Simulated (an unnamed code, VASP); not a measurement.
**CO2 in two plane-wave programs**

Wanted: the spread between two codes on one cell, functional and k mesh. The cell is taken from a series of runs on this material, whose earlier steps may have relaxed, scaled, displaced or heated it; both programs get it as it stands.

Main program and level: unnamed code; plane waves, with VASP 6.6.1 beside it; G0W0 gap at PBE0 form with 5 % exact exchange.

### Step 1. Starting point

It takes space group Pa-3 (No. 205, cubic). The conventional cell has a = 5.497 Å, b = 5.497 Å, c = 5.497 Å, α = 90.00°, β = 90.00°, γ = 90.00°. C has 2 O at 1.17 Å nearest. Nearest to O lie 1 C at 1.17 Å. Farther neighbours and most contacts between anions are not listed.

Coordinates:

```
C O
1.0
     5.49707    0.00000    0.00000
     0.00000    5.49707    0.00000
     0.00000    0.00000    5.49707
C O
4 8
Direct
  0.00000 0.00000 0.00000
  0.50000 0.00000 0.50000
  0.50000 0.50000 0.00000
  0.00000 0.50000 0.50000
  0.12254 0.12254 0.12254
  0.37746 0.87746 0.62254
  0.62254 0.37746 0.87746
  0.87746 0.62254 0.37746
  0.87746 0.87746 0.87746
  0.62254 0.12254 0.37746
  0.37746 0.62254 0.12254
  0.12254 0.37746 0.62254
```

### Step 2. VASP: G0W0 gap, PBE0 form with 5 % exact exchange

Quasiparticle shifts depend on high empty states and on the cores, so they are the hardest test of two PAW sets.

Lines of VASP's logs that name or quote its potential files are left out.

The run reads the wave functions of an earlier VASP run, which isn't shown here.

The input, INCAR:

```
SYSTEM = CO2
PREC = Accurate
ENCUT = 440
ISMEAR = 0
SIGMA = 0.01
LREAL = .FALSE.
LHFCALC = .TRUE.
AEXX = 0.25
GGA = PE
LASPH = .TRUE.
NBANDS = 724
PRECFOCK = Fast
ALGO = EVGW0
NELMGW = 1
ENCUTGW = 150
NOMEGA = 64
NBANDSGW = 40
LWAVE = .FALSE.
LCHARG = .FALSE.
```

The input, POSCAR:

```
CO2
1.0
    5.4970732800      0.0000000000      0.0000000000
    0.0000000000      5.4970732800      0.0000000000
    0.0000000000      0.0000000000      5.4970732800
C O
4 8
Direct
    0.0000000000      0.0000000000      0.0000000000
    0.5000000000      0.0000000000      0.5000000000
    0.5000000000      0.5000000000      0.0000000000
    0.0000000000      0.5000000000      0.5000000000
    0.1225369800      0.1225369800      0.1225369800
    0.3774630200      0.8774630200      0.6225369800
    0.6225369800      0.3774630200      0.8774630200
    0.8774630200      0.6225369800      0.3774630200
    0.8774630200      0.8774630200      0.8774630200
    0.6225369800      0.1225369800      0.3774630200
    0.3774630200      0.6225369800      0.1225369800
    0.1225369800      0.3774630200      0.6225369800
```

The input, KPOINTS:

```
Automatic mesh
0
Gamma
2 2 2
0 0 0
```

Potentials, in the order of the species: C_GW and O_GW (PBE family, release 64).

The run is started by

```console
$ export OMP_NUM_THREADS=3
$ mpirun -np 1 vasp_std
```

Numbers of over 12 decimals in the logs are rounded to 6 here.

What it wrote:

```text
[banner, memory and clock lines left out]
running    1 mpi-ranks, on    1 nodes
 distrk:  each k-point on    1 cores,    1 groups
 distr:  one band on    1 cores,    1 groups
 Offloading initialized ...    1 GPUs detected
 POSCAR found type information on POSCAR C O
 POSCAR found :  2 types and      12 ions
|                                                                             |
|           W    W    AA    RRRRR   N    N  II  N    N   GGGG   !!!           |
|           W    W   A  A   R    R  NN   N  II  NN   N  G    G  !!!           |
|           W    W  A    A  R    R  N N  N  II  N N  N  G       !!!           |
|           W WW W  AAAAAA  RRRRR   N  N N  II  N  N N  G  GGG   !            |
|           WW  WW  A    A  R   R   N   NN  II  N   NN  G    G                |
|           W    W  A    A  R    R  N    N  II  N    N   GGGG   !!!           |
|                                                                             |
|     The default for ENCUTGWSOFT is different in this version of VASP.       |
|     please manually set ENCUTGWSOFT =150 in the INCAR file.                 |
|                                                                             |

 LDA part: xc-table for (Slater+PW92), standard interpolation
 found WAVECAR, reading the header
 POSCAR, INCAR and KPOINTS ok, starting setup
 FFT: planning ... GRIDC
 FFT: planning ... GRID_SOFT
 FFT: planning ... GRID
 reading WAVECAR
 the WAVECAR file was read successfully
 initial charge from wavefunction

 The Fermi energy was updated, please check that it is located mid-gap
 values below the HOMO (VB) or above the LUMO (CB) will cause erroneous energies
 E-fermi :  -0.2221

 calculate exact exchange contribution
 the WAVEDER file was read successfully
energies w=
    0.000    0.000    0.585    0.000    1.168    0.000    1.749    0.000
    2.326    0.000    2.898    0.000    3.465    0.000    4.025    0.000
    4.578    0.000    5.124    0.000    5.662    0.000    6.193    0.000
    6.716    0.000    7.232    0.000    7.743    0.000    8.247    0.000
    8.745    0.000    9.240    0.000    9.730    0.000   10.218    0.000
   10.703    0.000   11.188    0.000   11.673    0.000   12.159    0.000
   12.648    0.000   13.140    0.000   13.638    0.000   14.141    0.000
   14.653    0.000   15.174    0.000   15.707    0.000   16.253    0.000
   16.814    0.000   17.392    0.000   17.992    0.000   18.614    0.000
   19.263    0.000   19.942    0.000   20.655    0.000   21.407    0.000
   22.204    0.000   23.052    0.000   23.959    0.000   24.933    0.000
   25.986    0.000   27.129    0.000   28.377    0.000   29.750    0.000
   31.270    0.000   32.966    0.000   34.872    0.000   37.033    0.000
   39.510    0.000   42.378    0.000   45.742    0.000   49.745    0.000
   54.589    0.000   60.570    0.000   68.139    0.000   78.016    0.000
   91.432    0.000  110.676    0.000  140.541    0.000  193.038    0.000
 responsefunction array rank=     739
 LDA part: xc-table for (Slater+PW92), standard interpolation

 allocating  64 responsefunctions rank=   739
 shmem allocating  64 responsefunctions rank=   739
 response function shared by NCSHMEM nodes    1
 Doing            64  frequencies on each core in blocks of            64
NQ=   1    0.0000    0.0000    0.0000,
|.........|.........|.........|.........|.........|.........|.........|.........
 performed        585000 updates of chi_q(r,r)
 total number of BLAS operations       2560.15 Gflops
NQ=   2    0.5000    0.0000    0.0000,
|.........|.........|.........|.........|.........|.........|.........|.........
 performed       1402000 updates of chi_q(r,r)
 total number of BLAS operations       5602.67 Gflops
NQ=   3    0.5000    0.5000    0.0000,
|.........|.........|.........|.........|.........|.........|.........|.........
 performed       2219000 updates of chi_q(r,r)
 total number of BLAS operations       8627.37 Gflops
NQ=   4    0.5000    0.5000    0.5000,
|.........|.........|.........|.........|.........|.........|.........|.........
 performed       2804000 updates of chi_q(r,r)
 total number of BLAS operations      10744.34 Gflops
 resolving degeneracies of screened two electron integrals

 calculate QP shifts <psi_nk| G(iteration)W_0 |psi_nk>: iteration 1
 entering main loop
```

From OUTCAR (step 2):

```text
ion  position               nearest neighbor table
   1  0.000  0.000  0.000-   5 1.17   9 1.17
   2  0.500  0.000  0.500-   6 1.17  10 1.17
   3  0.500  0.500  0.000-   7 1.17  11 1.17
   4  0.000  0.500  0.500-   8 1.17  12 1.17
   5  0.123  0.123  0.123-   1 1.17
   6  0.377  0.877  0.623-   2 1.17
   7  0.623  0.377  0.877-   3 1.17
   8  0.877  0.623  0.377-   4 1.17
   9  0.877  0.877  0.877-   1 1.17
  10  0.623  0.123  0.377-   2 1.17
  11  0.377  0.623  0.123-   3 1.17
  12  0.123  0.377  0.623-   4 1.17

  LATTYP: Found a simple cubic cell.
 ALAT       =     5.4970732800

 Subroutine GETGRP returns: Found 24 space group operations
 (whereof  6 operations were pure point group operations)

The static configuration has the point symmetry S_6 .
 The point group associated with its full space group is T_h .

 Found      4 irreducible k-points:

   k-points           NKPTS =      4   k-points in BZ     NKDIM =      8   number of bands    NBANDS=    724

   dimension x,y,z NGX =    40 NGY =   40 NGZ =   40
   dimension x,y,z NGXF=    80 NGYF=   80 NGZF=   80

   ENCUT  =  440.0 eV  32.34 Ry    5.69 a.u.   9.40  9.40  9.40*2*pi/ulx,y,z

   NELECT =      64.0000    total number of electrons

  energy-cutoff  :      440.00
  volume of cell :      166.11
      direct lattice vectors                 reciprocal lattice vectors
     5.497073280  0.000000000  0.000000000     0.181914984  0.000000000  0.000000000
     0.000000000  5.497073280  0.000000000     0.000000000  0.181914984  0.000000000
     0.000000000  0.000000000  5.497073280     0.000000000  0.000000000  0.181914984

 k-points in reciprocal lattice and weights: Automatic mesh
   0.00000000  0.00000000  0.00000000       0.125
   0.50000000  0.00000000  0.00000000       0.375
   0.50000000  0.50000000  0.00000000       0.375
   0.50000000  0.50000000  0.50000000       0.125

 E-fermi :  -0.2221

 QP shifts <psi_nk| G(iteration)W_0 |psi_nk>: iteration 1
 for sc-GW calculations column KS-energies equals QP-energies in previous step
 and V_xc(KS)=  KS-energies - (<T + V_ion + V_H > + <T+V_H+V_ion>^1  + <V_x>^1)
 k-point   1 :       0.0000    0.0000    0.0000
  band No.  KS-energies  QP-energies   sigma(KS)   V_xc(KS)     V^pw_x(r,r')   Z            occupation Imag(sigma)
    ...
     29      -5.1711      -6.2678     -22.3089     -21.0144     -24.8141       0.8473       2.0000       0.0391
     30      -5.1711      -6.2678     -22.3089     -21.0144     -24.8141       0.8473       2.0000       0.0391
     31      -4.9307      -5.9837     -22.6127     -21.3691     -25.1113       0.8467       2.0000       0.0397
     32      -4.9307      -5.9837     -22.6127     -21.3691     -25.1113       0.8467       2.0000       0.0397
     33       4.4865       5.4044      -8.0057      -9.0271      -5.1911       0.8987       0.0000      -0.0321
     34       5.8574       8.0188     -12.0477     -14.5057      -9.4541       0.8793       0.0000      -0.0376
     35       5.8574       8.0188     -12.0477     -14.5057      -9.4541       0.8793       0.0000      -0.0376
     36       5.8574       8.0188     -12.0477     -14.5057      -9.4541       0.8793       0.0000      -0.0376
    ...

 k-point   2 :       0.5000    0.0000    0.0000
  band No.  KS-energies  QP-energies   sigma(KS)   V_xc(KS)     V^pw_x(r,r')   Z            occupation Imag(sigma)
    ...
     29      -5.2985      -6.4133     -22.1792     -20.8631     -24.6957       0.8470       2.0000       0.0392
     30      -5.2985      -6.4133     -22.1792     -20.8631     -24.6957       0.8470       2.0000       0.0392
     31      -5.0215      -6.0890     -22.5202     -21.2622     -25.0253       0.8486       2.0000       0.0399
     32      -5.0215      -6.0890     -22.5202     -21.2622     -25.0253       0.8486       2.0000       0.0399
     33       5.7724       7.8023     -11.4663     -13.7686      -8.7922       0.8817       0.0000      -0.0370
     34       5.7724       7.8023     -11.4663     -13.7686      -8.7922       0.8817       0.0000      -0.0370
     35       6.0195       7.7119     -10.2781     -12.1860      -7.4158       0.8870       0.0000      -0.0372
     36       6.0195       7.7119     -10.2781     -12.1860      -7.4158       0.8870       0.0000      -0.0372
    ...

 k-point   3 :       0.5000    0.5000    0.0000
  band No.  KS-energies  QP-energies   sigma(KS)   V_xc(KS)     V^pw_x(r,r')   Z            occupation Imag(sigma)
    ...
     29      -5.2651      -6.3731     -22.2174     -20.9094     -24.7347       0.8472       2.0000       0.0395
     30      -5.2651      -6.3731     -22.2174     -20.9094     -24.7347       0.8472       2.0000       0.0395
     31      -5.2651      -6.3731     -22.2174     -20.9094     -24.7347       0.8472       2.0000       0.0395
     32      -5.2651      -6.3731     -22.2174     -20.9094     -24.7347       0.8472       2.0000       0.0395
     33       5.7622       7.7415     -11.3076     -13.5514      -8.6278       0.8821       0.0000      -0.0367
     34       5.7622       7.7415     -11.3076     -13.5514      -8.6278       0.8821       0.0000      -0.0367
     35       5.7622       7.7415     -11.3076     -13.5514      -8.6278       0.8821       0.0000      -0.0367
     36       5.7622       7.7415     -11.3076     -13.5514      -8.6278       0.8821       0.0000      -0.0367
    ...

 k-point   4 :       0.5000    0.5000    0.5000
  band No.  KS-energies  QP-energies   sigma(KS)   V_xc(KS)     V^pw_x(r,r')   Z            occupation Imag(sigma)
    ...
     29      -5.3152      -6.4382     -22.0829     -20.7578     -24.5877       0.8475       2.0000       0.0390
     30      -5.3152      -6.4382     -22.0829     -20.7578     -24.5877       0.8475       2.0000       0.0390
     31      -5.3152      -6.4382     -22.0829     -20.7578     -24.5877       0.8475       2.0000       0.0390
     32      -5.3152      -6.4382     -22.0829     -20.7578     -24.5877       0.8475       2.0000       0.0390
     33       5.7732       7.9135     -11.9511     -14.3842      -9.3621       0.8797       0.0000      -0.0370
     34       5.7732       7.9135     -11.9511     -14.3842      -9.3621       0.8797       0.0000      -0.0370
     35       5.7732       7.9135     -11.9511     -14.3842      -9.3621       0.8797       0.0000      -0.0370
     36       5.7732       7.9135     -11.9511     -14.3842      -9.3621       0.8797       0.0000      -0.0370
    ...
```

### Correction: the share of exact exchange, and the frequency grid

The two programs did not start from the same functional. The comparison was meant to have 5 % exact exchange, as the headings say and as the unnamed code was given, but the INCAR of VASP's run of step 2 has AEXX = 0.25. That is a valid input, so VASP had no reason to object, and the first comparison says nothing about the programs. The ground state, the empty bands and the GW step all have to be run again with the right share.

The frequency grid is coarse too. The input set NOMEGA = 64 and nothing else about the grid, which reaches 193 eV with a spacing of 0.49 eV near 10 eV. A coarse grid also brings a wide broadening, because the default CSHIFT goes as OMEGAMAX/NOMEGA, and that shifts the quasiparticle levels.

The cure is more frequencies, with the end of the grid's dense part (OMEGAMAX) set by hand. CSHIFT is fixed as well, or the broadening would change with every grid. After a fresh ground state and empty bands, the GW step runs with these changes:

```diff
-AEXX = 0.25
+AEXX = 0.05
-NBANDS = 724
+NBANDS = 725
-NOMEGA = 64
+NOMEGA = 384
+MAXMEM = 1400
+OMEGAMAX = 30
+CSHIFT = 0.2
```

MAXMEM only caps each rank's memory. NBANDS is rounded up to a multiple of the ranks. Started by `mpirun -np 29 vasp_std`, it gives these band edges in OUTCAR:

```text
 k-point   1 :       0.0000    0.0000    0.0000
  band No.  KS-energies  QP-energies   sigma(KS)   V_xc(KS)     V^pw_x(r,r')   Z            occupation Imag(sigma)
    ...
     32      -3.5935      -5.5292     -22.4201     -20.0672     -25.0835       0.8227       2.0000       0.0094
     33       3.7663       5.1746      -8.4918     -10.0888      -5.4693       0.8818       0.0000      -0.0263
```

All runs of the test:

| run | NOMEGA | OMEGAMAX (eV) | CSHIFT (eV) | spacing near 10 eV (eV) | gap (eV) |
| --- | --- | --- | --- | --- | --- |
| first run | 64 | default | default | 0.49 | 11.388 |
| with AEXX mended | 64 | default | default | 0.52 | 10.694 |
| test | 192 | 30 | 0.4 | 0.30 | 10.702 |
| test | 192 | 30 | 0.2 | 0.30 | 10.709 |
| rerun | 384 | 30 | 0.2 | 0.15 | 10.704 |

Doubling the grid from 192 to 384 points moves the gap by 5 meV. Halving the broadening from 0.4 to 0.2 eV moves it by 7 meV. So the frequency integration is now good to about 0.02 eV. The first run was on 1 × NVIDIA H100 80GB HBM3 (shared with other runs) with 1 MPI rank × 3 threads of AMD EPYC 7R13 (Zen 3), shared host. The new runs used another build of VASP 6.6.1, on 29 MPI ranks of AMD EPYC (Zen 4) in a virtual machine, shared host.

The quasiparticle gap on this mesh is 10.70 eV, not 11.39 eV: the first set-up put it 0.68 eV (6 %) too high. The reruns keep the bands, response cutoff and k mesh of the first, so they say nothing about convergence in those.

(Continued in part 2 of 2.)

[Lines on the potential files, build, host, timing and source positions are cut from VASP's logs without a mark.]

[Logs are printed without paths, hosts, clocks, repeated set-up lines and the standing remarks that a program may print on its own settings, such as how far it seeks lower states.]

[Hosts, paths, dates, database ids (printed as entryN), source tags and the programs' standing remarks are cut or masked in the printed files.]
